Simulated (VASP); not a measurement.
The system is TaSn.

```
Ta Sn
1.0
     5.46215    0.00142    0.07280
     0.00142    5.50627   -0.03961
     0.07280   -0.03961    5.35425
Ta Sn
4 4
Direct
  0.13053 0.13722 0.14192
  0.63204 0.35280 0.85900
  0.86820 0.63902 0.35376
  0.35237 0.85766 0.63176
  0.84911 0.84805 0.83264
  0.35441 0.66633 0.15493
  0.14535 0.32907 0.63561
  0.65025 0.16913 0.34235
```

The cell was built by a generator and needn't be a form met in nature.

* Program: VASP 6.6.1
* Task: relaxation of cell and atoms
* Functional: PBE
* Potentials or basis: VASP PAW PBE potentials, release 64 (Ta_pv, Sn_d)
* Cutoff: 520 eV
* k mesh: 4 × 4 × 4
* Occupations: gaussian, width 0.15 eV
* Spin: no spin polarisation

At the start: pressure 1.9 GPa; volume 20.12 Å³/atom.

Q: Where does the relaxation end?

A: Over 30 steps the energy falls by 43.9 meV/atom and the volume is 20.26 Å³/atom (+0.7 %); space group P2_13 (No. 198, to 0.05 Å).

Step by step:
```csv
step,energy change (eV),largest force (eV/Å),pressure (GPa),volume (Å³)
1,0.0000,1.3699,1.93,161.00
2,-0.2282,0.4719,-3.60,166.52
3,-0.2686,0.5661,-2.36,164.90
4,-0.2988,0.3318,2.71,159.27
5,-0.3167,0.3491,0.35,161.35
6,-0.3165,0.3315,0.92,161.13
7,-0.3166,0.3401,0.72,161.25
8,-0.3384,0.1849,0.21,161.68
9,-0.3393,0.1764,0.30,161.80
10,-0.3430,0.1133,-0.59,162.66
11,-0.3431,0.1194,-0.45,162.54
12,-0.3459,0.0845,0.15,161.80
13,-0.3459,0.0885,0.09,161.86
14,-0.3476,0.0634,0.13,161.81
15,-0.3482,0.0805,0.18,161.78
16,-0.3492,0.0523,-0.51,162.29
17,-0.3491,0.0585,-0.18,162.20
18,-0.3491,0.0550,-0.24,162.22
19,-0.3499,0.0399,-0.14,162.10
20,-0.3500,0.0433,-0.06,162.06
21,-0.3502,0.0516,0.01,161.96
22,-0.3502,0.0531,-0.07,162.00
23,-0.3502,0.0504,0.02,161.98
24,-0.3507,0.0359,0.04,161.93
25,-0.3508,0.0414,0.04,161.92
26,-0.3509,0.0405,0.03,161.90
27,-0.3510,0.0441,0.09,161.85
28,-0.3510,0.0489,0.06,161.88
29,-0.3510,0.0444,0.08,161.86
30,-0.3513,0.0246,-0.12,162.05
```

Final structure:
```yaml
crystal:
  lattice:
    - [5.45345, -0.00249, 0.00124]
    - [-0.00301, 5.45173, -0.00021]
    - [0.00051, -0.00072, 5.45057]
  atoms:
    - { symbol: Ta, position: [0.13738, 0.13952, 0.13450] }
    - { symbol: Ta, position: [0.63787, 0.35871, 0.85372] }
    - { symbol: Ta, position: [0.85763, 0.64048, 0.35380] }
    - { symbol: Ta, position: [0.35798, 0.86040, 0.63433] }
    - { symbol: Sn, position: [0.84493, 0.84597, 0.84047] }
    - { symbol: Sn, position: [0.34504, 0.65329, 0.14723] }
    - { symbol: Sn, position: [0.15087, 0.34723, 0.64761] }
    - { symbol: Sn, position: [0.65055, 0.15369, 0.34030] }
```

Timing: the PBE cell relaxation behind this (8 atoms in its input) took 17 min (wall time) on 4 MPI ranks of Intel Xeon Platinum 8259CL (Skylake/Cascade Lake). The command was `mpirun -np 4 vasp_std > vasp.out`. The host was shared with other jobs.

Follow-up:

The output of the VASP run above holds a warning:

```
You have a (more or less) 'small supercell' and for smaller cells
it is recommended to use the reciprocal-space projection scheme!
The real-space optimization is not efficient for small cells and it
is also less accurate ...
Therefore, set LREAL=.FALSE. in the INCAR file.
```

LREAL = Auto evaluates the projectors on a real-space grid. That approximation is meant to save time in large cells, and LREAL = .FALSE. avoids its error.

So the calculation was run again with this line in the INCAR, and nothing else changed:

```
LREAL = .FALSE.
```

The warning no longer appears.

|  | first run | second run |
| --- | --- | --- |
| relaxed volume per atom (Å³) | 20.26 | 20.24 |
| relaxed length of the first cell vector (Å) | 5.453 | 5.450 |
| relaxed length of the second cell vector (Å) | 5.452 | 5.447 |
| relaxed length of the third cell vector (Å) | 5.451 | 5.455 |

Here the values hardly move, which could only be known by checking.

Both runs used VASP 6.6.1, the later one in a build with local bug fixes. The second took 22 min on one core of an Intel Xeon 6975P-C, on a shared host.
